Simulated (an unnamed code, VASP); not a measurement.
# Ba2TaBiO6: VASP beside the unnamed code, part 2 of 2

Wanted: the spread between two codes on one cell, functional and k mesh. The cell is taken from a series of runs on this material, whose earlier steps may have relaxed, scaled, displaced or heated it; both programs get it as it stands.

VASP 6.6.1 and the unnamed code.

So far: The starting structure; VASP: G0W0 gap, LDA.

**3. The unnamed code: G0W0 gap, LDA**

Level of this step: the unnamed code beside VASP: G0W0 on Kohn-Sham DFT, plane waves, LDA (unnamed code).

The unnamed code runs on its default PAW (the set named soft_2) files.

The same cell, functional (in two slightly different forms) and mesh now go to the unnamed code, which takes its cutoff from its data sets.

The input, input.yaml:

```yaml
crystal:
  lattice:
    - [3.0756268342, 1.7757139807, 4.9562231058]
    - [-3.0756268342, 1.7757139807, 4.9562231058]
    - [0.0, -3.5514279614, 4.9562231058]
  atoms:
    - { symbol: Ba, position: [0.748816, 0.748816, 0.748816] }
    - { symbol: Ba, position: [0.251184, 0.251184, 0.251184] }
    - { symbol: Ta, position: [0.5, 0.5, 0.5] }
    - { symbol: Bi, position: [0.0, 0.0, 0.0] }
    - { symbol: O, position: [0.72551, 0.218856, 0.322035] }
    - { symbol: O, position: [0.218856, 0.322035, 0.72551] }
    - { symbol: O, position: [0.322035, 0.72551, 0.218856] }
    - { symbol: O, position: [0.27449, 0.781144, 0.677965] }
    - { symbol: O, position: [0.677965, 0.27449, 0.781144] }
    - { symbol: O, position: [0.781144, 0.677965, 0.27449] }
kpoints:
  mp_grid: { grid: [2, 2, 2] }
hamiltonian:
  xc: lda
scf:
  occupations: { method: fixed }
gw:
  n_empty_bands: 135
  ecut_chi: 141.5
  qp_bands: [v2, c2]
  qp_kpoints: [[0.5, 0.5, 0.5], [0.5, 0.0, 0.0], [0.0, 0.0, 0.0]]
  screening: { model: contour_deformation }
```

Launch:

```console
$ dft run input.yaml --threads 4 --pin off --max-ram 14745MiB --backend cpu --events-out ev --progress --plain --runs-dir out
```

Numbers of over 12 decimals in the logs are rounded to 6 here.

Log:

```text
Engine: dft, aarch64-unknown-linux-gnu
Pseudopotentials: kind: paw
Pseudopotential: Ba, paw, valence charge 10, recommended cutoff 420 eV (normal), Ba.paw
Pseudopotential: Ta, paw, valence charge 13, recommended cutoff 420 eV (normal), Ta.paw
Pseudopotential: Bi, paw, valence charge 15, recommended cutoff 420 eV (normal), Bi.paw
Pseudopotential: O, paw, valence charge 6, recommended cutoff 420 eV (normal), O.paw
Functional definition: SPW92
  exchange = slater_x
  correlation = pw_c
Crystal: 10 atoms, lattice volume = 162.408 Å³
Basis set: ecut = 420 eV, 3155 PW (Γ)
Bands: 52, of which v1, the nominal top of the filled ones, is band 42 counted from 1 (41 counted from 0)
Symmetry: 6 space group operations
Space group: R-3 (ITA 148), of the structure as read, at distance tolerance 5.5e-5 Å
k-points: 4 of 8
Non-local potential: Ba, projectors of the file, l = 0: 3, l = 1: 2, l = 2: 2, l = 3: 2
Non-local potential: Ta, projectors of the file, l = 0: 3, l = 1: 2, l = 2: 2, l = 3: 1
Non-local potential: Bi, projectors of the file, l = 0: 2, l = 1: 2, l = 2: 2, l = 3: 2
Non-local potential: O, projectors of the file, l = 0: 2, l = 1: 2, l = 2: 1
PAW form: soft (Blöchl's): semilocal exchange-correlation on the pseudo side does not see the compensation charge
PAW frozen core: Ba, regenerated for the run's functional, and the local potential with it (the file was generated under x = pbe(κ = 0.804, μ = 0.219515), c = pbe(β = 0.066725))
PAW frozen core: Ta, regenerated for the run's functional, and the local potential with it (the file was generated under x = pbe(κ = 0.804, μ = 0.219515), c = pbe(β = 0.066725))
PAW frozen core: Bi, regenerated for the run's functional, and the local potential with it (the file was generated under x = pbe(κ = 0.804, μ = 0.219515), c = pbe(β = 0.066725))
PAW frozen core: O, regenerated for the run's functional, and the local potential with it (the file was generated under x = pbe(κ = 0.804, μ = 0.219515), c = pbe(β = 0.066725))
PAW one-centre angular grid: Ba, 194 points (default); XC on 64 Gauss nodes
PAW one-centre angular grid: Ta, 590 points (default); XC on 64 Gauss nodes
PAW one-centre angular grid: Bi, 590 points (default); XC on 64 Gauss nodes
PAW one-centre angular grid: O, 110 points (default); XC on 64 Gauss nodes
Initial density: superposition of atomic densities (neutral atoms: chi_scale 0, normalization atom), corrected by the library's trained network
Initial wavefunctions: pseudopotential atomic-orbital guess
Functional: x = slater, c = lda
SCF iter   1: F=—  HF=-36670.009932 eV  |F-HF|=—  |Δ(HF+E_count)|=         —  Δρ=1.43e-2  dr2=3.17e-1  ethr=1.77e-3  ⟨swp⟩=4.5  Hψ=778  notcnv=0  defer=27
preconditioner: auto → Resta (q_TF=auto, 2.444 Å⁻¹)  ε∞=4.2  [insulator: Δε(μ)=2.344 eV  Ē_g=13.862 eV  n_scr=50 (ndim 8)  ℏωp=24.7 eV  f_vac=0.001  ε∞_Penn≈4.2]
SCF iter   2: F=—  HF=-36669.941742 eV  |F-HF|=—  |Δ(HF+E_count)|=   6.82e-2  Δρ=5.40e-3  dr2=2.64e-2  ethr=3.77e-4  ⟨swp⟩=2.5  Hψ=364  notcnv=0  defer=31
SCF iter   3: F=—  HF=-36669.935195 eV  |F-HF|=—  |Δ(HF+E_count)|=   6.55e-3  Δρ=1.81e-3  dr2=3.29e-3  ethr=3.14e-5  ⟨swp⟩=3.0  Hψ=339  notcnv=0  defer=31
SCF iter   4: F=—  HF=-36669.934306 eV  |F-HF|=—  |Δ(HF+E_count)|=   8.90e-4  Δρ=3.10e-4  dr2=1.25e-4  ethr=3.92e-6  ⟨swp⟩=2.8  Hψ=326  notcnv=0  defer=31
SCF iter   5: F=—  HF=-36669.934298 eV  |F-HF|=—  |Δ(HF+E_count)|=   7.86e-6  Δρ=4.49e-5  dr2=3.57e-6  ethr=1.49e-7  ⟨swp⟩=2.2  Hψ=260  notcnv=0  defer=25
SCF iter   6: F=—  HF=-36669.934299 eV  |F-HF|=—  |Δ(HF+E_count)|=   9.49e-7  Δρ=1.05e-5  dr2=2.19e-7  ethr=4.25e-9  ⟨swp⟩=2.2  Hψ=342  notcnv=0  defer=17
SCF iter   7: F=-36669.934299 eV  HF=-36669.934299 eV  |F-HF|=3.31e-9  |Δ(HF+E_count)|=   4.43e-8  Δρ=2.26e-6  dr2=9.12e-9  ethr=1.19e-10  ⟨swp⟩=13.0  Hψ=865  notcnv=0
SCF 1 converged in 7 iterations: F = -36669.934299 eV  dr2 = 9.12e-9
  greatest PAW one-centre occupation: 1.000 electrons in one spin orbital (limit 2), on the Ta atom at site 2 (counted from 0), in its partial waves of l = 0
NSCF: frozen V_eff on 4 k-points
G₀W₀ screening: q 1/4
[... further progress lines ...]
NSCF: frozen V_eff on 1 k-points
NSCF: frozen V_eff on 1 k-points
[...]
SCF converged after 7 iterations
Free energy (F): -36669.934299 eV
Harris-Foulkes:  -36669.934299 eV  (|F-HF|=3.31e-9)
Internal energy: -36669.934299 eV  (E = F + TS)
E sigma→0 (E₀):  -36669.934299 eV
Fermi energy:    9.642241 eV
--- Per-component energies (eV) ---
  E_band       = -315.469182
  E_kinetic    = 2041.333639
  E_local      = -5024.946859  (includes V_loc(G=0)·N_el)
  E_nonlocal   = 1006.271462
  E_hartree    = 1773.087394
  E_xc         = -1138.183651
  E_vxc        = -1182.197185  (∫ρ·V_xc dr)
  E_paw        = -29496.853303  (= ΣΔE_a)
  E_vpaw       = -702.120526  (= ΣTr[D̂ρ^β])
  E_aug_tail   = 0.014270  (compensation charges beyond the density's cutoff)
  E_ewald      = -5832.057829
  E_core_change = 1.400578  (= ΣΔE_core)
  E_smearing   = -0.000000  (= −TS)
  E_closure    = 0.000000  (closes the sum)
  Σ components = -36669.934299   (vs F -36669.934299, Δ=0.00e0)
--- Band table (eV) ---
  k-point 0: bands = [... 38 lower, 8.1961, 8.4483, 8.4483, 8.8441, 12.7793, 12.9430, 12.9986, 12.9986, ... 6 higher]
  k-point 1: bands = [... 38 lower, 8.2125, 8.2379, 8.3787, 9.6158, 12.1470, 12.5060, 13.0550, 13.4262, ... 6 higher]
  k-point 2: bands = [... 38 lower, 7.9091, 7.9603, 7.9964, 8.7299, 12.7998, 13.6425, 13.6853, 13.9534, ... 6 higher]
  k-point 3: bands = [... 38 lower, 8.0743, 8.0743, 8.0863, 9.6422, 12.2700, 12.7422, 12.7422, 13.6926, ... 6 higher]
--- G₀W₀: contour deformation, 6 samples at zero and on the imaginary axis and 1 off it, 8 q-points, 135 empty bands' worth ---
  eigenvalues of the whole cell's RPA ε∞ on this k-mesh (on a slab, of 1 + 4πα/V) = 6.6631, 6.6631, 6.7506; static W/v taken at q = 0 is 0.149425
  bands read: the sum over 177 bands ends inside a degenerate multiplet in 2 slots, whose members it reads at an even weight; the widest, k=0: bands 177 to 178 (counted from 1) at 1/2 each
    ik  band        ε_KS         Σx   Σc(E_QP)       V_xc       Z   E_QP_lin       E_QP  E_QP is
     0    41      8.4483   -24.8388     5.1153   -19.8675  0.7192     8.5919     8.5923  root
     0    42      8.8441   -24.9857     4.5432   -20.7311  0.7282     9.1313     9.1327  root
     0    43     12.7793   -10.1432    -3.4659   -14.8894  0.7932    14.0867    14.0596  root
     0    44     12.9430   -12.6282    -4.3371   -18.4935  0.7724    14.5208    14.4711  root
     1    41      8.3787   -24.8777     5.1074   -19.9158  0.7187     8.5238     8.5242  root
     1    42      9.6158   -25.4502     3.7240   -22.1870  0.7499    10.0737    10.0766  root
     1    43     12.1470   -11.7074    -3.8433   -16.9746  0.7899    13.6065    13.5709  root
     1    44     12.5060   -11.8793    -3.9631   -17.3012  0.7857    14.0041    13.9649  root
     3    41      8.0863   -24.7226     5.2078   -19.6266  0.7160     8.1979     8.1982  root
     3    42      9.6422   -25.4564     3.7271   -22.1932  0.7492    10.1033    10.1061  root
     3    43     12.2700   -11.6418    -3.8957   -16.9562  0.7873    13.7248    13.6887  root
     3    44     12.7422   -12.1061    -3.8701   -17.4380  0.7852    14.2436    14.2040  root
```

Wall time 19 s (4 threads of Arm Neoverse V1, shared host); peak memory 0.76 GiB.

The column dr2 measures how far the density is from self-consistency, as an energy; F and HF (Harris–Foulkes) agree once it is small.

**4. Differences**

Known differences besides the potentials themselves: the two LDA forms differ slightly; fixed occupations in the unnamed code, narrow Gaussian smearing in VASP; the data sets hold 84 valence electrons in the unnamed code (on its default PAW (the set named soft_2) files) and 86 in VASP; the cutoff is 420 eV in the unnamed code and 440 eV in VASP; VASP's log shows a relativistic correction to its local exchange, the unnamed code's none; the unnamed code integrates over frequency by contour deformation, VASP on a grid of NOMEGA points; the unnamed code's G0W0 levels solve the quasiparticle equation, VASP's are linearised. Total energies have different zeros and are not compared.

Both answers:

```
                   quantity  unnamed  VASP  difference
  G0W0 gap on the mesh (eV)    3.46  4.02       -0.55
Kohn-Sham gap under it (eV)    2.50  2.48       +0.03
```

VASP's log warns that its frequency grid doesn't suit quasiparticle energies on this mesh.

**5. Results**

| Quantity | Value |
| --- | --- |
| difference in G0W0 gap on the mesh (G0W0 gap, LDA) | -0.55 eV |

The difference in G0W0 gap on the mesh is -0.55 eV (G0W0 gap, LDA). The data sets hold unlike numbers of valence electrons (84 in the unnamed code and 86 in VASP), so part of the differences comes from the potentials. Part of the difference in the G0W0 gap can come from VASP's linearised levels. How closely two codes agree says nothing of how well the functional describes the real material.

**Going back to the frequency grid**

The main run discussed here is from an earlier part, so its input isn't shown above.

The log of VASP's G0W0 run holds a warning that should have been acted on:

```text
 -----------------------------------------------------------------------------
|                                                                             |
|           W    W    AA    RRRRR   N    N  II  N    N   GGGG   !!!           |
|           W    W   A  A   R    R  NN   N  II  NN   N  G    G  !!!           |
|           W    W  A    A  R    R  N N  N  II  N N  N  G       !!!           |
|           W WW W  AAAAAA  RRRRR   N  N N  II  N  N N  G  GGG   !            |
|           WW  WW  A    A  R   R   N   NN  II  N   NN  G    G                |
|           W    W  A    A  R    R  N    N  II  N    N   GGGG   !!!           |
|                                                                             |
|     Automatic setting of frequency mesh for GW failed. Frequency mesh       |
|     properly not suitable for determining QP energies. Consider             |
|     increasing number of kpoints.                                           |
|                                                                             |
 -----------------------------------------------------------------------------
```

NOMEGA = 64 has to cover frequencies up to 237 eV, and near 10 eV its points are 1.52 eV apart. Its first step, 1.58 eV, is too large beside a starting gap of 2.48 eV. The warning suggests more k points, but the grid itself can be refined on the same mesh. Unless CSHIFT is set, fewer frequencies also mean a wider broadening of the response, and a wide broadening shifts the quasiparticle levels.

The rerun takes more frequencies, sets the end of the grid's dense part (OMEGAMAX), and fixes CSHIFT so that grid and broadening can be tested one at a time. After a fresh ground state and empty bands, the GW step runs with these changes:

```diff
-NBANDS = 178
+NBANDS = 180
-NOMEGA = 64
+NOMEGA = 384
+MAXMEM = 1400
+OMEGAMAX = 30
+CSHIFT = 0.2
```

MAXMEM only caps each rank's memory. NBANDS is rounded up to a multiple of the ranks. Started by `mpirun -np 30 vasp_std`, it gives these band edges in OUTCAR:

```text
 k-point   4 :       0.5000    0.5000    0.5000
  band No.  KS-energies  QP-energies   sigma(KS)   V_xc(KS)     V^pw_x(r,r')   Z            occupation Imag(sigma)
    ...
     43       4.5619       4.9564     -19.2614     -19.7896     -23.1060       0.7470       2.0000       0.0482
    ...
 k-point   2 :       0.5000    0.0000    0.0000
  band No.  KS-energies  QP-energies   sigma(KS)   V_xc(KS)     V^pw_x(r,r')   Z            occupation Imag(sigma)
    ...
     44       7.0377       8.4496     -12.2114     -14.0119      -8.7903       0.7842       0.0000      -0.0388
```

All runs of the test:

| run | NOMEGA | OMEGAMAX (eV) | CSHIFT (eV) | spacing near 10 eV (eV) | grid warning | gap (eV) |
| --- | --- | --- | --- | --- | --- | --- |
| first run | 64 | default | default | 1.52 | yes | 4.019 |
| the same again | 64 | default | default | 1.52 | yes | 4.019 |
| test | 192 | 30 | 0.4 | 0.30 | no | 3.510 |
| test | 192 | 30 | 0.2 | 0.30 | no | 3.497 |
| rerun | 384 | 30 | 0.2 | 0.15 | no | 3.493 |

Doubling the grid from 192 to 384 points moves the gap by 4 meV, and the warning is gone. Halving the broadening from 0.4 to 0.2 eV moves it by 14 meV. That leaves about 0.02 eV of doubt from the frequency integration. Differences are taken before rounding. The first run was on 1 × NVIDIA H100 80GB HBM3 (shared with other runs) with 1 MPI rank × 4 threads of AMD EPYC 7R13 (Zen 3), shared host. The new runs used another build of VASP 6.6.1, on 30 MPI ranks of AMD EPYC (Zen 3) in a virtual machine, shared host.

The quasiparticle gap on this mesh is 3.49 eV, not 4.02 eV: the first grid put it 0.53 eV (15 %) too high. The GW correction to the starting gap is +1.02 eV in place of +1.54 eV. Anything else that rests on VASP's first quasiparticle levels still carries the first grid's error. The reruns keep the bands, response cutoff and k mesh of the first, so they say nothing about convergence in those.

Beside the unnamed code, whose run is unchanged:

| quantity (eV) | unnamed code | VASP, first | VASP, rerun | difference, first | difference, rerun |
| --- | --- | --- | --- | --- | --- |
| G0W0 gap | 3.46 | 4.02 | 3.49 | -0.55 | -0.03 |

The two programs' G0W0 gaps were 0.55 eV apart, and now are 0.03 eV apart. Most of the first difference came from VASP's frequency grid.

[Lines on the potential files, build, host, timing and source positions are cut from VASP's logs without a mark.]

[Logs are printed without paths, hosts, clocks, repeated set-up lines and the standing remarks that a program may print on its own settings, such as how far it seeks lower states.]

[Hosts, paths, dates, database ids (printed as entryN), source tags and the programs' standing remarks are cut or masked in the printed files.]
